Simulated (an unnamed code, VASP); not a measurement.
# ZrSeS in two plane-wave programs, part 2 of 3

One calculation is typed for both programs; each brings its own data sets. How far apart do they land? The cell is taken from a series of runs on this material, whose earlier steps may have relaxed, scaled, displaced or heated it; both programs get it as it stands.

VASP 6.6.1 and the unnamed code.

So far: The structure; the unnamed code: zone-centre phonons, PBEsol, pair 1.

**3. VASP: zone-centre phonons, PBEsol, pair 1**

Level of this step: PBEsol; plane waves and PAW (Zr_sv, S, Se) (VASP).

The same cell, functional and mesh now go to VASP, with its own data sets.

Lines of VASP's logs that name or quote its potential files are left out.

Input file INCAR:

```
SYSTEM = ZrSeS
PREC = Accurate
ENCUT = 500
EDIFF = 1E-08
NELM = 120
ISMEAR = 0
SIGMA = 0.01
LREAL = .FALSE.
ALGO = Normal
GGA = PS
NBANDS = 18
LASPH = .TRUE.
LORBIT = 11
LWAVE = .FALSE.
LCHARG = .FALSE.
ISIF = 2
IBRION = 8
GGA_COMPAT = .FALSE.
EFERMI = MIDGAP
NELMDL = -8
KPAR = 2
```

Input file POSCAR:

```
ZrSeS
1.0
    3.7958941755      0.0000000000      0.0000000000
   -1.8979470878      3.2873407861      0.0000000000
    0.0000000000      0.0000000000     30.0000000000
Zr S Se
1 1 1
Direct
    0.0000000000      0.0000000000      0.3350367543
    0.3333333333      0.6666666667      0.3794306741
    0.6666666667      0.3333333333      0.2821992384
```

Input file KPOINTS:

```
Automatic mesh
0
Gamma
12 12 1
0 0 0
```

PAW data sets: Zr_sv, S and Se (PBE family, release 64).

Started as:

```console
> mpirun -np 2 vasp_std
```

Numbers of over 12 decimals in the logs are rounded to 6 here.

Output:

```text
[banner, memory and clock lines left out]
running    2 mpi-ranks, on    1 nodes
 distrk:  each k-point on    1 cores,    2 groups
 distr:  one band on    1 cores,    1 groups

 POSCAR found type information on POSCAR ZrS Se
 POSCAR found :  3 types and       3 ions
|                                                                             |
|               ----> ADVICE to this user running VASP <----                  |
|                                                                             |
|     You enforced a specific xc type in the INCAR file but a different       |
|     [... a line on the potential file left out ...]
|     I HOPE YOU KNOW WHAT YOU ARE DOING!                                     |
|                                                                             |

 LDA part: xc-table for (Slater+PW92), standard interpolation
 POSCAR, INCAR and KPOINTS ok, starting setup
 FFT: planning ... GRIDC
 FFT: planning ... GRID_SOFT
 FFT: planning ... GRID
 WAVECAR not read
 entering main loop
       N       E                     dE             d eps       ncg     rms          rms(c)
DAV:   1     0.192511285876E+03    0.19251E+03   -0.93391E+03   828   0.924E+02
DAV:   2     0.226621547955E+01   -0.19025E+03   -0.18560E+03   942   0.216E+02
DAV:   3    -0.222697118283E+02   -0.24536E+02   -0.24475E+02  1158   0.764E+01
DAV:   4    -0.235231054289E+02   -0.12534E+01   -0.12510E+01  1030   0.142E+01
DAV:   5    -0.235618367713E+02   -0.38731E-01   -0.38717E-01  1062   0.254E+00
DAV:   6    -0.235625441920E+02   -0.70742E-03   -0.70728E-03  1006   0.383E-01
DAV:   7    -0.235625641245E+02   -0.19932E-04   -0.19932E-04  1080   0.552E-02
DAV:   8    -0.235625646750E+02   -0.55049E-06   -0.55040E-06  1016   0.967E-03    0.145E+01
DAV:   9    -0.216642199125E+02    0.18983E+01   -0.62545E+00   766   0.138E+01    0.633E+00
DAV:  10    -0.215933087910E+02    0.70911E-01   -0.60603E-01  1024   0.416E+00    0.247E+00
DAV:  11    -0.215896695175E+02    0.36393E-02   -0.68604E-02   904   0.160E+00    0.515E-01
DAV:  12    -0.215883870564E+02    0.12825E-02   -0.73767E-03   956   0.569E-01    0.302E-01
DAV:  13    -0.215876813696E+02    0.70569E-03   -0.18108E-03  1008   0.275E-01    0.124E-01
DAV:  14    -0.215876296960E+02    0.51674E-04   -0.22732E-04   918   0.867E-02    0.435E-02
[...]
DAV:  24    -0.215880992518E+02   -0.73769E-05   -0.28239E-07   824   0.119E-03    0.421E-04
DAV:  25    -0.215881024436E+02   -0.31918E-05   -0.74108E-08   866   0.664E-04    0.350E-04
DAV:  26    -0.215881035025E+02   -0.10589E-05   -0.12107E-08   776   0.283E-04    0.195E-04
DAV:  27    -0.215881042495E+02   -0.74700E-06   -0.63524E-09   732   0.248E-04    0.249E-04
DAV:  28    -0.215881044157E+02   -0.16619E-06   -0.17075E-10   736   0.124E-04    0.330E-05
DAV:  29    -0.215881044839E+02   -0.68242E-07    0.81070E-10   622   0.578E-05    0.508E-05
DAV:  30    -0.215881045005E+02   -0.16506E-07    0.10362E-09   576   0.296E-05    0.155E-05
DAV:  31    -0.215881045067E+02   -0.62669E-08    0.10488E-09   524   0.208E-05
   1 F= -.21588105E+02 E0= -.21588105E+02  d E =0.000000E+00
 Linear response reoptimize wavefunctions to high precision
DAV:   1    -0.215881045077E+02   -0.10114E-08    0.10593E-09   608   0.913E-06
DAV:   2    -0.215881045077E+02    0.16371E-10    0.10559E-09   478   0.278E-06
DAV:   3    -0.215881045077E+02   -0.90949E-11    0.10663E-09   466   0.132E-06
 Linear response DOF=           6
 Linear response progress:
  Degree of freedom:   1/  6
       N       E                     dE             d eps       ncg     rms          rms(c)
RMM:   1    -0.718060883712E+00   -0.71806E+00    0.30239E+00  2940   0.147E+01
RMM:   2    -0.665883614987E+00    0.52177E-01   -0.22104E-01  4270   0.289E+00    0.227E-01
RMM:   3    -0.668164197629E+00   -0.22806E-02   -0.39283E-02  5086   0.908E-01    0.951E-02
RMM:   4    -0.670616050253E+00   -0.24519E-02   -0.93678E-03  6514   0.333E-01    0.562E-02
RMM:   5    -0.670991609192E+00   -0.37556E-03   -0.59874E-04  6598   0.110E-01    0.230E-02
[...]
RMM:   1    -0.862317261862E+00   -0.86232E+00    0.31361E+00   756   0.149E+01
RMM:   2    -0.814230397739E+00    0.48087E-01   -0.20243E-01  1099   0.271E+00    0.242E-01
RMM:   3    -0.816296302475E+00   -0.20659E-02   -0.46121E-02  1338   0.887E-01    0.109E-01
RMM:   4    -0.819695186045E+00   -0.33989E-02   -0.12667E-02  1543   0.322E-01    0.809E-02
RMM:   5    -0.820075079288E+00   -0.37989E-03   -0.39469E-04  1680   0.809E-02    0.529E-02
RMM:   6    -0.820123496965E+00   -0.48418E-04   -0.10033E-04  1424   0.567E-02    0.122E-02
RMM:   7    -0.820115854809E+00    0.76422E-05   -0.36405E-05  1644   0.248E-02    0.664E-03
RMM:   8    -0.820112787134E+00    0.30677E-05   -0.14233E-05  1788   0.141E-02    0.232E-03
RMM:   9    -0.820107650801E+00    0.51363E-05   -0.10274E-05  1774   0.938E-03    0.126E-03
RMM:  10    -0.820112281454E+00   -0.46307E-05   -0.60755E-06  1713   0.556E-03    0.488E-04
RMM:  11    -0.820110730218E+00    0.15512E-05   -0.69517E-06  1696   0.387E-03    0.318E-04
RMM:  12    -0.820108206952E+00    0.25233E-05   -0.39472E-06  1664   0.299E-03    0.189E-04
RMM:  13    -0.820108607190E+00   -0.40024E-06   -0.44630E-06  1856   0.209E-03    0.105E-04
RMM:  14    -0.820107923152E+00    0.68404E-06   -0.59095E-06  1785   0.162E-03    0.769E-05
[...]
RMM:  10    -0.105078302201E+00   -0.47316E-06   -0.10527E-06  7055   0.869E-04    0.126E-04
RMM:  11    -0.105077929534E+00    0.37267E-06   -0.39490E-06  7131   0.442E-04    0.619E-05
RMM:  12    -0.105077873949E+00    0.55585E-07   -0.15796E-06  7170   0.230E-04    0.225E-05
RMM:  13    -0.105077883801E+00   -0.98523E-08   -0.13037E-06  7293   0.119E-04    0.147E-05
RMM:  14    -0.105077899056E+00   -0.15255E-07   -0.39613E-07  7239   0.603E-05    0.850E-06
RMM:  15    -0.105077920093E+00   -0.21038E-07   -0.30434E-07  7074   0.323E-05    0.166E-06
RMM:  16    -0.105077916800E+00    0.32935E-08   -0.88611E-08  7043   0.176E-05    0.174E-06
 first order change of Fermi-energy  -0.21840E-01
 force on displaced ion       2 direction 1 :  -4.687   0.001   0.001
 Linear response progress:
  Degree of freedom:   4/  6
       N       E                     dE             d eps       ncg     rms          rms(c)
RMM:   1    -0.150353061712E+00   -0.15035E+00   -0.98749E-02  1725   0.169E+00
RMM:   2    -0.138310914019E+00    0.12042E-01   -0.12853E-02  1346   0.529E-01    0.207E-01
RMM:   3    -0.138415607315E+00   -0.10469E-03   -0.97519E-04  1240   0.166E-01    0.127E-01
RMM:   4    -0.138524461728E+00   -0.10885E-03   -0.21598E-04  1440   0.704E-02    0.509E-02
RMM:   5    -0.138569329782E+00   -0.44868E-04   -0.54826E-05  1511   0.334E-02    0.135E-02
RMM:   6    -0.138521125353E+00    0.48204E-04   -0.14739E-05  1553   0.155E-02    0.517E-03
RMM:   7    -0.138513616187E+00    0.75092E-05   -0.47594E-06  1634   0.745E-03    0.189E-03
RMM:   8    -0.138516669013E+00   -0.30528E-05   -0.68584E-06  1613   0.377E-03    0.743E-04
RMM:   9    -0.138515022237E+00    0.16468E-05   -0.53249E-07  1646   0.192E-03    0.403E-04
RMM:  10    -0.138512263935E+00    0.27583E-05    0.10844E-06  1560   0.124E-03    0.253E-04
RMM:  11    -0.138510515138E+00    0.17488E-05    0.25077E-06  1611   0.754E-04    0.171E-04
RMM:  12    -0.138508394524E+00    0.21206E-05   -0.66577E-07  1498   0.646E-04    0.142E-04
RMM:  13    -0.138507958000E+00    0.43652E-06    0.67631E-07  1560   0.451E-04    0.360E-05
RMM:  14    -0.138507872018E+00    0.85982E-07    0.62930E-07  1679   0.225E-04    0.268E-05
RMM:  15    -0.138507898085E+00   -0.26068E-07    0.10972E-06  1563   0.165E-04    0.155E-05
RMM:  16    -0.138507828780E+00    0.69306E-07    0.72954E-07  1616   0.105E-04    0.189E-05
RMM:  17    -0.138507801753E+00    0.27027E-07    0.18098E-07  1589   0.704E-05    0.541E-06
RMM:  18    -0.138507807755E+00   -0.60017E-08    0.19875E-07  1697   0.358E-05    0.459E-06
RMM:  19    -0.138507780812E+00    0.26943E-07    0.35026E-07  1483   0.277E-05    0.211E-06
RMM:  20    -0.138507779817E+00    0.99458E-09    0.72835E-08  1657   0.128E-05    0.120E-06
 first order change of Fermi-energy  -0.12326E+01
 force on displaced ion       2 direction 3 :   0.000  -0.000  -7.968
 Linear response progress:
  Degree of freedom:   5/  6
       N       E                     dE             d eps       ncg     rms          rms(c)
RMM:   1    -0.860479854679E-01   -0.86048E-01   -0.21020E-02  6820   0.124E+00
RMM:   2    -0.795208595026E-01    0.65271E-02   -0.79468E-03  5244   0.380E-01    0.899E-02
RMM:   3    -0.798639077845E-01   -0.34305E-03   -0.11097E-03  5731   0.130E-01    0.522E-02
RMM:   4    -0.802845028324E-01   -0.42060E-03   -0.33561E-04  5609   0.811E-02    0.993E-03
RMM:   5    -0.802681395623E-01    0.16363E-04   -0.10726E-04  6243   0.331E-02    0.608E-03
RMM:   6    -0.802730066860E-01   -0.48671E-05   -0.21548E-05  6610   0.146E-02    0.330E-03
RMM:   7    -0.802845160977E-01   -0.11509E-04   -0.33126E-06  6844   0.657E-03    0.209E-03
RMM:   8    -0.802881625531E-01   -0.36465E-05   -0.75892E-06  6703   0.351E-03    0.463E-04
RMM:   9    -0.802901965383E-01   -0.20340E-05    0.46690E-06  6947   0.177E-03    0.290E-04
RMM:  10    -0.802902386651E-01   -0.42127E-07   -0.18186E-06  7104   0.877E-04    0.847E-05
RMM:  11    -0.802903928442E-01   -0.15418E-06    0.12969E-06  7160   0.449E-04    0.789E-05
RMM:  12    -0.802904046416E-01   -0.11797E-07   -0.73373E-07  6922   0.244E-04    0.483E-05
RMM:  13    -0.802903419454E-01    0.62696E-07    0.37850E-07  7018   0.136E-04    0.157E-05
RMM:  14    -0.802903695149E-01   -0.27570E-07   -0.26023E-07  7165   0.758E-05    0.103E-05
RMM:  15    -0.802903681882E-01    0.13267E-08    0.75686E-08  7280   0.398E-05    0.113E-05
 first order change of Fermi-energy  -0.20997E+00
 force on displaced ion       3 direction 1 :  -3.456  -0.001  -0.001
 Linear response progress:
  Degree of freedom:   6/  6
       N       E                     dE             d eps       ncg     rms          rms(c)
RMM:   1    -0.122818678127E+00   -0.12282E+00   -0.10097E-02  1717   0.124E+00
RMM:   2    -0.115898548328E+00    0.69201E-02   -0.71976E-03  1345   0.370E-01    0.148E-01
RMM:   3    -0.115980192874E+00   -0.81645E-04   -0.77373E-04  1380   0.125E-01    0.100E-01
RMM:   4    -0.116117596590E+00   -0.13740E-03   -0.28413E-04  1461   0.685E-02    0.249E-02
RMM:   5    -0.116146167229E+00   -0.28571E-04   -0.86373E-05  1593   0.346E-02    0.899E-03
RMM:   6    -0.116124655713E+00    0.21512E-04   -0.17960E-05  1628   0.152E-02    0.443E-03
RMM:   7    -0.116115735356E+00    0.89204E-05   -0.56523E-06  1589   0.862E-03    0.960E-04
RMM:   8    -0.116118471423E+00   -0.27361E-05   -0.79623E-06  1654   0.416E-03    0.838E-04
RMM:   9    -0.116118487080E+00   -0.15657E-07    0.20382E-06  1673   0.219E-03    0.453E-04
RMM:  10    -0.116118443162E+00    0.43918E-07    0.28588E-06  1695   0.114E-03    0.236E-04
RMM:  11    -0.116117682491E+00    0.76067E-06    0.65847E-07  1679   0.613E-04    0.633E-05
RMM:  12    -0.116117599323E+00    0.83168E-07   -0.34864E-07  1635   0.348E-04    0.809E-05
RMM:  13    -0.116117388293E+00    0.21103E-06    0.61451E-08  1558   0.235E-04    0.441E-05
RMM:  14    -0.116117425868E+00   -0.37575E-07   -0.13589E-07  1703   0.138E-04    0.301E-05
RMM:  15    -0.116117419930E+00    0.59384E-08   -0.21238E-07  1648   0.766E-05    0.155E-05
RMM:  16    -0.116117467610E+00   -0.47680E-07   -0.87044E-08  1707   0.435E-05    0.683E-06
RMM:  17    -0.116117499713E+00   -0.32103E-07    0.66677E-09  1505   0.337E-05    0.837E-06
RMM:  18    -0.116117515127E+00   -0.15414E-07   -0.16573E-08  1668   0.178E-05    0.504E-06
RMM:  19    -0.116117523908E+00   -0.87810E-08   -0.60524E-09  1513   0.115E-05    0.257E-06
 first order change of Fermi-energy  -0.43036E+00
 force on displaced ion       3 direction 3 :  -0.000   0.000  -8.407
 Linear response finished
```

From OUTCAR (step 3):

```text
ion  position               nearest neighbor table
   1  0.000  0.000  0.335-   2 2.56   2 2.56   2 2.56   3 2.70   3 2.70   3 2.70
   2  0.333  0.667  0.379-   1 2.56   1 2.56   1 2.56
   3  0.667  0.333  0.282-   1 2.70   1 2.70   1 2.70

  LATTYP: Found a hexagonal cell.
 ALAT       =     3.7958941755
 C/A-ratio  =     7.9032761750

 Subroutine GETGRP returns: Found  6 space group operations
 (whereof  6 operations were pure point group operations)

The static configuration has the point symmetry C_3v.

 Found     19 irreducible k-points:

   k-points           NKPTS =     19   k-points in BZ     NKDIM =     19   number of bands    NBANDS=     18

   dimension x,y,z NGX =    28 NGY =   28 NGZ =  224
   dimension x,y,z NGXF=    56 NGYF=   56 NGZF=  448

   ENCUT  =  500.0 eV  36.75 Ry    6.06 a.u.   6.92  6.92 54.70*2*pi/ulx,y,z

   NELECT =      24.0000    total number of electrons

 k-points in reciprocal lattice and weights: Automatic mesh
   0.00000000  0.00000000  0.00000000       0.007
   0.08333333 -0.00000000  0.00000000       0.042
   0.16666667  0.00000000  0.00000000       0.042
   0.25000000  0.00000000  0.00000000       0.042
   0.33333333 -0.00000000  0.00000000       0.042
   0.41666667 -0.00000000  0.00000000       0.042
   0.50000000  0.00000000  0.00000000       0.021
   0.08333333  0.08333333  0.00000000       0.042
   0.16666667  0.08333333  0.00000000       0.083
[...]
0.33333333  0.25000000  0.00000000       0.083
   0.33333333  0.33333333  0.00000000       0.014

 average (electrostatic) potential at core
       1 -87.9294       2 -94.7468       3 -60.9782

  Total       -1.7633132     -1.7633132      0.0409235      0.0000000      0.0000000      0.0000000
  in kB       -7.5467502     -7.5467502      0.1751472      0.0000000      0.0000000      0.0000000
  external PRESSURE =      -4.9727844 kB  Pullay stress =       0.0000000 kB

  energy-cutoff  :      500.00
  volume of cell :      374.35
      direct lattice vectors                 reciprocal lattice vectors
     3.795894175  0.000000000  0.000000000     0.263442539  0.152098621  0.000000000
    -1.897947088  3.287340786  0.000000000     0.000000000  0.304197242  0.000000000
     0.000000000  0.000000000 30.000000000     0.000000000  0.000000000  0.033333333

 POSITION                                       TOTAL-FORCE (eV/Angst)
 -----------------------------------------------------------------------------------
      0.00000      0.00000     10.05110        -0.000000     -0.000000      0.006532
     -0.00000      2.19156     11.38292        -0.000000      0.000000      0.016846
      1.89795      1.09578      8.46598         0.000000      0.000000     -0.023379
 -----------------------------------------------------------------------------------
    total drift:                               -0.000000      0.000000      0.000019

 Eigenvectors and eigenvalues of the dynamical matrix
 ----------------------------------------------------

   1 f  =    8.937810 THz    56.157917 2PiTHz  298.133253 cm-1    36.963796 meV
             X         Y         Z           dx          dy          dz
      0.000000  0.000000 10.051103     0.000000   -0.000000   -0.567938
     -0.000000  2.191561 11.382920     0.000000    0.000000    0.818257
      1.897947  1.095780  8.465977    -0.000000    0.000000    0.088891

   2 f  =    6.535557 THz    41.064119 2PiTHz  218.002731 cm-1    27.028882 meV
             X         Y         Z           dx          dy          dz
      0.000000  0.000000 10.051103     0.101082   -0.209045   -0.000000
     -0.000000  2.191561 11.382920    -0.397729    0.822530   -0.000000
      1.897947  1.095780  8.465977     0.145256   -0.300399   -0.000000

   3 f  =    6.535557 THz    41.064119 2PiTHz  218.002731 cm-1    27.028882 meV
             X         Y         Z           dx          dy          dz
      0.000000  0.000000 10.051103    -0.209045   -0.101082    0.000000
     -0.000000  2.191561 11.382920     0.822530    0.397729   -0.000000
      1.897947  1.095780  8.465977    -0.300399   -0.145256    0.000000

   4 f  =    6.494933 THz    40.808868 2PiTHz  216.647649 cm-1    26.860873 meV
             X         Y         Z           dx          dy          dz
      0.000000  0.000000 10.051103    -0.000000   -0.000000    0.475747
     -0.000000  2.191561 11.382920     0.000000   -0.000000    0.414486
      1.897947  1.095780  8.465977    -0.000000    0.000000   -0.775800

   5 f  =    3.464900 THz    21.770607 2PiTHz  115.576612 cm-1    14.329667 meV
             X         Y         Z           dx          dy          dz
      0.000000  0.000000 10.051103    -0.307537    0.636020   -0.000000
     -0.000000  2.191561 11.382920     0.033684   -0.069663   -0.000000
      1.897947  1.095780  8.465977     0.306244   -0.633346   -0.000000

   6 f  =    3.464900 THz    21.770607 2PiTHz  115.576612 cm-1    14.329667 meV
             X         Y         Z           dx          dy          dz
      0.000000  0.000000 10.051103    -0.636020   -0.307537   -0.000000
     -0.000000  2.191561 11.382920     0.069663    0.033684    0.000000
      1.897947  1.095780  8.465977     0.633346    0.306244   -0.000000

   7 f/i=    0.001393 THz     0.008754 2PiTHz    0.046472 cm-1     0.005762 meV
             X         Y         Z           dx          dy          dz
      0.000000  0.000000 10.051103    -0.000000    0.000000    0.671648
     -0.000000  2.191561 11.382920    -0.000000    0.000000    0.398317
      1.897947  1.095780  8.465977    -0.000000    0.000000    0.624686

   8 f/i=    0.014777 THz     0.092847 2PiTHz    0.492912 cm-1     0.061113 meV
             X         Y         Z           dx          dy          dz
      0.000000  0.000000 10.051103     0.473954    0.471540    0.000000
     -0.000000  2.191561 11.382920     0.282916    0.281475    0.000000
      1.897947  1.095780  8.465977     0.444837    0.442571    0.000000

   9 f/i=    0.014777 THz     0.092847 2PiTHz    0.492912 cm-1     0.061113 meV
             X         Y         Z           dx          dy          dz
      0.000000  0.000000 10.051103     0.471540   -0.473954    0.000000
     -0.000000  2.191561 11.382920     0.281475   -0.282916    0.000000
      1.897947  1.095780  8.465977     0.442571   -0.444837    0.000000

 ELASTIC MODULI CONTR FROM IONIC RELAXATION (kBar)
 Direction    XX          YY          ZZ          XY          YZ          ZX
 --------------------------------------------------------------------------------
 XX         -87.2070    -60.4625   -113.6910      0.0000     39.8813     -0.0000
 YY         -60.4625    -87.2070   -113.6910      0.0000    -39.8813      0.0000
 ZZ        -113.6910   -113.6910   -178.8808      0.0000     -0.0000      0.0000
 XY           0.0000      0.0000      0.0000    -13.3723      0.0000     36.1624
 YZ          39.8813    -39.8813     -0.0000      0.0000   -128.2031      0.0000
 ZX          -0.0000      0.0000      0.0000     36.1624      0.0000   -104.3219
 --------------------------------------------------------------------------------
```

The gap is read on the k-mesh alone, so it is an upper bound where the band edges lie off the mesh. Energies printed during the response cycles are not total energies of the cell. The PAW data sets were made with PBE, which is usual practice but a small mismatch for other functionals.

**4. Comparison**

Known differences besides the potentials themselves: fixed occupations in the unnamed code, narrow Gaussian smearing in VASP; the unnamed code cuts the interaction across the vacuum, VASP repeats the sheet without a dipole correction; the data sets hold 34 valence electrons in the unnamed code (on its PAW soft_1 files) and 24 in VASP; the cutoff is 420 eV in the unnamed code and 500 eV in VASP; the unnamed code makes its cores anew for this functional, VASP keeps those of its PBE data sets. Total energies have different zeros and are not compared.

The two programs side by side:

```csv
quantity,unnamed code,VASP,difference
optical mode 1 to 2 (cm⁻¹),114.2,115.6,-1.17 %
optical mode 3 (cm⁻¹),216.2,216.6,-0.20 %
optical mode 4 to 5 (cm⁻¹),217.4,218.0,-0.27 %
optical mode 6 (cm⁻¹),298.3,298.1,+0.06 %
```

Modes are paired by rising frequency, not by their patterns, so a pair may set unlike modes beside each other; they are those without the splitting of longitudinal modes. Where the cell holds vacuum, a pressure given here is an average over it and none of the material.

(Continued in part 3 of 3.)

[Lines on the potential files, build, host, timing and source positions are cut from VASP's logs without a mark.]

[Logs are printed without paths, hosts, clocks, repeated set-up lines and the standing remarks that a program may print on its own settings, such as how far it seeks lower states.]

[Hosts, paths, dates, database ids (printed as entryN), source tags and the programs' standing remarks are cut or masked in the printed files.]

[VASP runs that did not converge can be left out without a line of their own.]
